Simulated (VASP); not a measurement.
# Te3As5 (Pm-3m) in VASP: further runs

Runs on Te3As5. Level: PBE. Tasks: single point, relaxation of cell and atoms.

Program: VASP 6.6.1. These are calculated values, not measurements. Logs are shortened: lines on timing, memory, paths and dates and some standing lists are left out, and cuts for length are marked.

### Step 1. The cell of the first run

It takes space group Pm-3m (No. 221, cubic). Conventional cell: a = 5.827 Å, b = 5.827 Å, c = 5.827 Å, α = 90.00°, β = 90.00°, γ = 90.00°. Te (site symmetry 4/mmm) has 6 As at 2.91 Å within 3.8 Å. As (site symmetry 4/mmm) has 4 Te at 2.91 Å and 2 As at 2.91 Å within 3.8 Å. As (site symmetry m-3m) has 6 Te at 2.91 Å within 3.8 Å. Within 3.8 Å of As (site symmetry m-3m) lie 6 As at 2.91 Å.

### Step 2. Single point, PBE

File INCAR:

```
  PREC = Accurate
  ENCUT = 520
  EDIFF = 1E-6
  ISMEAR = 0
  SIGMA = 0.1
  LREAL = F
  LASPH = T
  NELM = 60
  ALGO = Normal
  ISIF = 2
  LWAVE = F
  LCHARG = T
  GGA = PE
  LELF = T
  LVHAR = T
  NBANDS = 32
```

File KPOINTS:

```
regular mesh
0
Gamma
  4 4 4
```

File POSCAR:

```
Te3As5
1.0
    5.8268798136      0.0000000000      0.0000000000
    0.0000000000      5.8268798136      0.0000000000
    0.0000000000      0.0000000000      5.8268798136
Te As
3 5
Direct
    0.5000000000      0.0000000000      0.0000000000
    0.0000000000      0.5000000000      0.0000000000
    0.0000000000      0.0000000000      0.5000000000
    0.0000000000      0.5000000000      0.5000000000
    0.5000000000      0.0000000000      0.5000000000
    0.5000000000      0.5000000000      0.0000000000
    0.0000000000      0.0000000000      0.0000000000
    0.5000000000      0.5000000000      0.5000000000
```

Potentials or basis: VASP PAW PBE potentials, release 64 (Te, As).

The run is started by

```
> cat potpaw_PBE.64/Te/POTCAR potpaw_PBE.64/As/POTCAR > POTCAR
> mpirun -np 1 vasp_std > vasp.out
```

OUTCAR:

```text
PREC = Accurate
   ENCUT = 520
   EDIFF = 1E-6
   ISMEAR = 0
   LREAL = F
   LASPH = T
   NELM = 60
   ISIF = 2
   GGA = PE

 ion  position               nearest neighbor table
   1  0.500  0.000  0.000-   5 2.91   6 2.91   7 2.91   5 2.91   6 2.91   7 2.91
   2  0.000  0.500  0.000-   4 2.91   6 2.91   7 2.91   4 2.91   7 2.91   6 2.91
   3  0.000  0.000  0.500-   4 2.91   5 2.91   7 2.91   7 2.91   4 2.91   5 2.91
   4  0.000  0.500  0.500-   2 2.91   3 2.91   8 2.91   2 2.91   3 2.91   8 2.91
   5  0.500  0.000  0.500-   1 2.91   3 2.91   8 2.91   1 2.91   8 2.91   3 2.91
   6  0.500  0.500  0.000-   1 2.91   2 2.91   8 2.91   8 2.91   1 2.91   2 2.91
   7  0.000  0.000  0.000-   1 2.91   2 2.91   3 2.91   3 2.91   2 2.91   1 2.91
   8  0.500  0.500  0.500-   4 2.91   5 2.91   6 2.91   6 2.91   5 2.91   4 2.91

  LATTYP: Found a simple cubic cell.
 ALAT       =     5.8268798136

  Lattice vectors:

 A1 = (   5.8268798136,   0.0000000000,   0.0000000000)
 A2 = (   0.0000000000,   5.8268798136,   0.0000000000)
 A3 = (   0.0000000000,   0.0000000000,   5.8268798136)

Analysis of symmetry for initial positions (statically):
=====================================================================
 Subroutine PRICEL returns:
 Original cell was already a primitive cell.

 Routine SETGRP: Setting up the symmetry group for a
 simple cubic supercell.

 Subroutine GETGRP returns: Found 48 space group operations
 (whereof 48 operations were pure point group operations)
 out of a pool of 48 trial point group operations.

The static configuration has the point symmetry O_h .

Analysis of symmetry for dynamics (positions and initial velocities):
=====================================================================
 Subroutine PRICEL returns:
 Original cell was already a primitive cell.

 Routine SETGRP: Setting up the symmetry group for a
 simple cubic supercell.

 Subroutine GETGRP returns: Found 48 space group operations
 (whereof 48 operations were pure point group operations)
 out of a pool of 48 trial point group operations.

The dynamic configuration has the point symmetry O_h .

 Subroutine INISYM returns: Found 48 space group operations
 (whereof 48 operations are pure point group operations),
 and found     1 'primitive' translations

----------------------------------------------------------------------------------------

                                     Primitive cell

  volume of cell :     197.8373

  direct lattice vectors                    reciprocal lattice vectors
     5.826879814  0.000000000  0.000000000     0.171618436  0.000000000  0.000000000
     0.000000000  5.826879814  0.000000000     0.000000000  0.171618436  0.000000000
     0.000000000  0.000000000  5.826879814     0.000000000  0.000000000  0.171618436

  length of vectors
     5.826879814  5.826879814  5.826879814     0.171618436  0.171618436  0.171618436

  position of ions in fractional coordinates (direct lattice)
     0.500000000  0.000000000  0.000000000
     0.000000000  0.500000000  0.000000000
     0.000000000  0.000000000  0.500000000
     0.000000000  0.500000000  0.500000000
     0.500000000  0.000000000  0.500000000
     0.500000000  0.500000000  0.000000000
     0.000000000  0.000000000  0.000000000
     0.500000000  0.500000000  0.500000000

  ion indices of the primitive-cell ions
   primitive index   ion index
                 1           1
                 2           2
                 3           3
                 4           4
                 5           5
                 6           6
                 7           7
                 8           8

----------------------------------------------------------------------------------------

 KPOINTS: regular mesh

Automatic generation of k-mesh.
 Grid dimensions read from file:
 generate k-points for:    4    4    4

 Generating k-lattice:

  Cartesian coordinates                     Fractional coordinates (reciprocal lattice)
     0.042904609  0.000000000  0.000000000     0.250000000  0.000000000  0.000000000
     0.000000000  0.042904609  0.000000000     0.000000000  0.250000000  0.000000000
     0.000000000  0.000000000  0.042904609     0.000000000  0.000000000  0.250000000

  Length of vectors
     0.042904609  0.042904609  0.042904609

  Shift w.r.t. Gamma in fractional coordinates (k-lattice)
     0.000000000  0.000000000  0.000000000

 Subroutine IBZKPT returns following result:
 ===========================================

 Found     10 irreducible k-points:

 Following reciprocal coordinates:
            Coordinates               Weight
  0.000000  0.000000  0.000000      1.000000
  0.250000  0.000000  0.000000      6.000000
  0.500000  0.000000  0.000000      3.000000
  0.250000  0.250000  0.000000     12.000000
  0.500000  0.250000  0.000000     12.000000
  0.500000  0.500000  0.000000      3.000000
  0.250000  0.250000  0.250000      8.000000
  0.500000  0.250000  0.250000     12.000000
  0.500000  0.500000  0.250000      6.000000
  0.500000  0.500000  0.500000      1.000000
   k-points           NKPTS =     10   k-points in BZ     NKDIM =     10   number of bands    NBANDS=     32
   number of dos      NEDOS =    301   number of ions     NIONS =      8
   total plane-waves  NPLWV = 110592
   dimension x,y,z NGX =    48 NGY =   48 NGZ =   48
   dimension x,y,z NGXF=    96 NGYF=   96 NGZF=   96
   ions per type =               3   5
   NGX,Y,Z   is equivalent  to a cutoff of  13.69, 13.69, 13.69 a.u.
   NGXF,Y,Z  is equivalent  to a cutoff of  27.39, 27.39, 27.39 a.u.
 SYSTEM =  unknown system
   PREC   = accura    normal or accurate (medium, high low for compatibility)
   ISTART =      0    job   : 0-new  1-cont  2-samecut
   ICHARG =      2    charge: 1-file 2-atom 10-const
   ISPIN  =      1    spin polarized calculation?
   LNONCOLLINEAR =      F non collinear calculations
   LSORBIT =      F    spin-orbit coupling
   LASPH  =      T    aspherical Exc in radial PAW
   ENCUT  =  520.0 eV  38.22 Ry    6.18 a.u.  10.83 10.83 10.83*2*pi/ulx,y,z
   NELM   =     60;   NELMIN=  2; NELMDL= -5     # of ELM steps
   EDIFF  = 0.1E-05   stopping-criterion for ELM
   LREAL  =      F    real-space projection
   EDIFFG = 0.1E-04   stopping-criterion for IOM
   NSW    =      0    number of steps for IOM
   IBRION =     -1    ionic relax: 0-MD 1-quasi-New 2-CG
   NFREE  =      0    steps in history (QN), initial steepest desc. (CG)
   ISIF   =      2    stress and relaxation
   ISYM   =      2    0-nonsym 1-usesym 2-fastsym
   POTIM  = 0.5000    time-step for ionic-motion
   TEBEG  =    0.0;   TEEND  =   0.0 temperature during run
   PSTRESS=    0.0 pullay stress
   NELECT =      43.0000    total number of electrons
   NUPDOWN=      -1.0000    fix difference up-down
   EMIN   =  10.00;   EMAX   =-10.00  energy-range for DOS
   EFERMI =   0.00;   METHOD = LEGACY
   ISMEAR =     0;   SIGMA  =   0.10  broadening in eV -4-tet -1-fermi 0-gaus
   EFERMI_NEDOS =   21; number of points for ismear=-14 and -15
   IALGO  =     38    algorithm
   IMIX   =      4    mixing-type and parameters
     AMIX     =   0.40;   BMIX     =  1.00
     AMIX_MAG =   1.60;   BMIX_MAG =  1.00
  volume/ion in A,a.u.               =      24.73       166.88
  Fermi-wavevector in a.u.,A,eV,Ry     =   0.984302  1.860061 13.182004  0.968850
  Thomas-Fermi vector in A             =   2.115524
   LORBIT       =      0    0 simple, 1 ext, 2 COOP (PROOUT), +10 PAW based schemes
   GGA     = PE    functional components
   LHFCALC =     F    Hartree Fock is set to
   AEXX    =    0.0000 exact exchange contribution
   IVDW    =     0    specifies the selected vdW correction
   LEPSILON=     F    determine dielectric tensor
   LRPA    =     F    only Hartree local field effects (RPA)
 non-spin polarized calculation
 Gauss-broadening in eV      SIGMA  =   0.10
  energy-cutoff  :      520.00
  volume of cell :      197.84
 maximum number of plane-waves:      5400
 NGX is ok and might be reduce to    48
   NGX = 21   NGY = 21   NGZ = 21

 number of electron      43.0000004 magnetization

 Free energy of the ion-electron system (eV)
  ---------------------------------------------------
  ext. energy  EPLUGINS =         0.00000000
  ---------------------------------------------------
  free energy    TOTEN  =       -31.90348605 eV

  energy without entropy =      -31.89583356  energy(sigma->0) =      -31.89965980

 E-fermi :   6.1357     XC(G=0):  -9.8846

 val. band max:        5.9766693320   @ k =   0.5000   0.5000   0.0000
 cond. band min:       6.1453316465   @ k =   0.5000   0.5000   0.0000
 fundamental gap:      0.1686623145
 Fermi energy:         6.1356995818

 k-point     1 :       0.0000    0.0000    0.0000
  band No.  band energies     occupation
      1      -8.1328      2.00000
      2      -5.8352      2.00000
      3      -5.8352      2.00000
      4      -5.2523      2.00000
      5      -3.1220      2.00000
      6      -3.1220      2.00000
[... 24 lines left out ...]
     31      10.7560      0.00000
     32      10.7560      0.00000

 k-point     2 :       0.2500    0.0000    0.0000
  band No.  band energies     occupation
      1      -7.9023      2.00000
      2      -6.2741      2.00000
      3      -5.6141      2.00000
      4      -5.1470      2.00000
      5      -3.7358      2.00000
      6      -3.5857      2.00000
[... 24 lines left out ...]
     31      10.6212      0.00000
     32      10.6809      0.00000
[... 243 lines left out ...]
     31       8.2983      0.00000
     32       8.5983      0.00000

 k-point    10 :       0.5000    0.5000    0.5000
  band No.  band energies     occupation
      1      -5.8040      2.00000
      2      -5.8040      2.00000
      3      -5.8040      2.00000
      4      -5.3075      2.00000
      5      -5.0405      2.00000
      6      -5.0405      2.00000
[... 24 lines left out ...]
     31       5.9375      1.99494
     32       5.9375      1.99494

------------------------ aborting loop because EDIFF is reached ----------------------------------------

  FORCE on cell =-STRESS in cart. coord.  units (eV):
  Direction    XX          YY          ZZ          XY          YZ          ZX
  --------------------------------------------------------------------------------------
  -------------------------------------------------------------------------------------
  Total        0.0012123      0.0012123      0.0012123     -0.0000000      0.0000000     -0.0000000
  in kB        0.0098180      0.0098180      0.0098180     -0.0000000      0.0000000     -0.0000000
  external PRESSURE =       0.0098180 kB  Pullay stress =       0.0000000 kB

 VOLUME and BASIS-vectors are now :
 -----------------------------------------------------------------------------
  energy-cutoff  :      520.00
  volume of cell :      197.84
      direct lattice vectors                 reciprocal lattice vectors
     5.826879814  0.000000000  0.000000000     0.171618436  0.000000000  0.000000000
     0.000000000  5.826879814  0.000000000     0.000000000  0.171618436  0.000000000
     0.000000000  0.000000000  5.826879814     0.000000000  0.000000000  0.171618436

 POSITION                                       TOTAL-FORCE (eV/Angst)
 -----------------------------------------------------------------------------------
      2.91344      0.00000      0.00000         0.000000      0.000000      0.000000
      0.00000      2.91344      0.00000         0.000000      0.000000      0.000000
      0.00000      0.00000      2.91344         0.000000      0.000000      0.000000
      0.00000      2.91344      2.91344         0.000000      0.000000      0.000000
      2.91344      0.00000      2.91344         0.000000      0.000000      0.000000
      2.91344      2.91344      0.00000         0.000000      0.000000      0.000000
      0.00000      0.00000      0.00000         0.000000      0.000000      0.000000
      2.91344      2.91344      2.91344         0.000000      0.000000      0.000000
 -----------------------------------------------------------------------------------
    total drift:                                0.000000      0.000000      0.000000

  FREE ENERGIE OF THE ION-ELECTRON SYSTEM (eV)
  ---------------------------------------------------
  free  energy   TOTEN  =       -31.9034860542 eV

  energy  without entropy=      -31.8958335556  energy(sigma->0) =      -31.89965980
```

Wall time 66 s (1 thread of Intel Xeon 6975P-C, shared host); peak memory 0.34 GiB.

What came out:

| Property | Result |
| --- | --- |
| Free energy | -31.9035 eV |
| Pressure | 0.0 GPa |

Caveat: the bands computed are all filled at some k points, so no gap is given; spin-orbit coupling is left out, which moves the levels of the heavy elements.

### Step 3. Single point, PBE

This run uses another cell than the first one, of 27.53 Å³/atom, 1.113 times its volume.

File INCAR:

```
SYSTEM = Te3As5
PREC = Accurate
ENCUT = 520
EDIFF = 1E-6
ISMEAR = 0
SIGMA = 0.1
LREAL = .False.
LASPH = .True.
NELM = 80
ALGO = Normal
ISIF = 2
LWAVE = .False.
LCHARG = .False.
GGA = PE
NBANDS = 32
```

File KPOINTS:

```
Automatic mesh
0
Gamma
  4 4 4
  0 0 0
```

Edit POSCAR of step 2 so:

```diff
@@ -2,5 +2,5 @@
 1.0
-    5.8268798136      0.0000000000      0.0000000000
-    0.0000000000      5.8268798136      0.0000000000
-    0.0000000000      0.0000000000      5.8268798136
+    6.0388510700      0.0000000000      0.0000000000
+    0.0000000000      6.0388510700      0.0000000000
+    0.0000000000      0.0000000000      6.0388510700
 Te As
```

Potentials or basis: VASP PAW PBE potentials, release 64 (Te, As).

The run is started by

```
> cat potpaw_PBE.64/Te/POTCAR potpaw_PBE.64/As/POTCAR > POTCAR
> mpirun -np 1 vasp_std > vasp.out
```

It took 81 s on 1 thread of Intel Xeon 6975P-C, shared host; peak memory 0.34 GiB.

The run converged. Its results:

```
Free energy : -31.4714 eV
Pressure    : -5.6 GPa
```

Levels at points of the mesh, in eV from the Fermi level:
| k point | band 17 | band 18 | band 19 | band 20 | band 21 | band 22 | band 23 | band 24 | band 25 | band 26 |
| --- | --- | --- | --- | --- | --- | --- | --- | --- | --- | --- |
| (0.00, 0.00, 0.00) | -3.51 | -1.92 | -1.92 | -1.92 | 2.52 | 2.52 | 2.52 | 2.89 | 2.89 | 2.89 |
| (0.50, 0.00, 0.00) | -2.47 | -2.28 | -0.88 | -0.41 | -0.28 | -0.25 | 1.22 | 1.36 | 3.10 | 3.10 |
| (0.50, 0.50, 0.00) | -1.67 | -1.64 | -1.19 | -1.19 | -0.07 | 0.05 | 0.05 | 0.19 | 0.41 | 0.48 |
| (0.50, 0.50, 0.50) | -1.09 | -0.87 | -0.87 | -0.87 | -0.84 | -0.84 | -0.84 | -0.47 | -0.47 | -0.46 |

Caveat: the bands computed are all filled at some k points, so no gap is given; spin-orbit coupling is left out, which moves the levels of the heavy elements.

### Step 4. Single point, PBE

This run uses another cell than the first one, of 24.82 Å³/atom, 1.004 times its volume.

File INCAR:

```
SYSTEM = Te3As5
PREC = Accurate ; ENCUT = 520
EDIFF = 1E-6 ; ISMEAR = 0
SIGMA = 0.1 ; LREAL = .False.
LASPH = .True. ; NELM = 100
ALGO = Normal ; ISIF = 2
LWAVE = .False. ; LCHARG = .False.
GGA = PE ; NBANDS = 32
```

File KPOINTS:

```
regular mesh
0
Gamma
  6 6 6
  0 0 0
```

Edit POSCAR of step 3 so:

```diff
@@ -2,5 +2,5 @@
 1.0
-    6.0388510700      0.0000000000      0.0000000000
-    0.0000000000      6.0388510700      0.0000000000
-    0.0000000000      0.0000000000      6.0388510700
+    5.8339799818      0.0000000000      0.0000000000
+    0.0000000000      5.8339799818      0.0000000000
+    0.0000000000      0.0000000000      5.8339799818
 Te As
```

The run is started by

```
> cat potpaw_PBE.64/Te/POTCAR potpaw_PBE.64/As/POTCAR > POTCAR
> mpirun -np 1 vasp_std > vasp.out
```

Wall time 2.2 min (1 thread of Intel Xeon 6975P-C, shared host); peak memory 0.37 GiB.

The run converged. Its results:

* Free energy: -31.6857 eV
* Pressure: 0.0 GPa

Levels at points of the mesh, in eV from the Fermi level:
| k point | band 17 | band 18 | band 19 | band 20 | band 21 | band 22 | band 23 | band 24 | band 25 | band 26 |
| --- | --- | --- | --- | --- | --- | --- | --- | --- | --- | --- |
| (0.00, 0.00, 0.00) | -4.01 | -2.18 | -2.18 | -2.18 | 2.41 | 2.41 | 2.41 | 2.77 | 2.77 | 2.77 |
| (0.50, 0.00, 0.00) | -2.81 | -2.60 | -0.90 | -0.42 | -0.33 | -0.30 | 1.51 | 1.65 | 3.19 | 3.45 |
| (0.50, 0.50, 0.00) | -1.81 | -1.77 | -1.38 | -1.38 | -0.14 | 0.03 | 0.03 | 0.16 | 0.61 | 0.71 |
| (0.50, 0.50, 0.50) | -1.12 | -1.12 | -1.12 | -1.08 | -1.08 | -1.08 | -1.05 | -0.65 | -0.65 | -0.43 |

Caveat: the bands computed are all filled at some k points, so no gap is given; spin-orbit coupling is left out, which moves the levels of the heavy elements.

[end of part 1 of 3]

Follow-up:

There is a warning in the output of some of the VASP runs behind these results:

```
Your highest band is occupied at some k-points! Unless you are
performing a calculation for an insulator or semiconductor, without
unoccupied bands, you have included TOO FEW BANDS!! Please increase
the parameter NBANDS in file INCAR to ensure that the highest band
is unoccupied at all k-points. It is always recommended to include
a few unoccupied bands to accelerate the convergence of
molecular-dynamics runs (even for insulators or semiconductors),
since the presence of unoccupied bands improves wavefunction
prediction and helps to suppress 'band-crossings'.
```

With so few bands the highest one wasn't always empty. A run without an empty band can't tell whether further states should be occupied, and if they should, its results are off.

Each run in the table below was done again with the change shown and all else as before. The warning no longer appears. No other runs are compared here.

| run | change | quantity | first run | second run |
| --- | --- | --- | --- | --- |
| step 3: Te3As5, PBE, 4×4×4 mesh, input cell of 27.53 Å³ per atom | NBANDS 32 → 45 | pressure (GPa) | -5.58 | -5.58 |
| step 2: Te3As5, PBE, 4×4×4 mesh, input cell of 24.73 Å³ per atom | NBANDS 32 → 45 | energy per atom, σ → 0 (eV) | -3.9875 | -3.9875 |

The values in the table hardly move, which could only be known by checking.

All runs used VASP 6.6.1, the later ones in a build with local bug fixes. The second runs took 55 s to 60 s each on one core of an Intel Xeon, on a shared host.
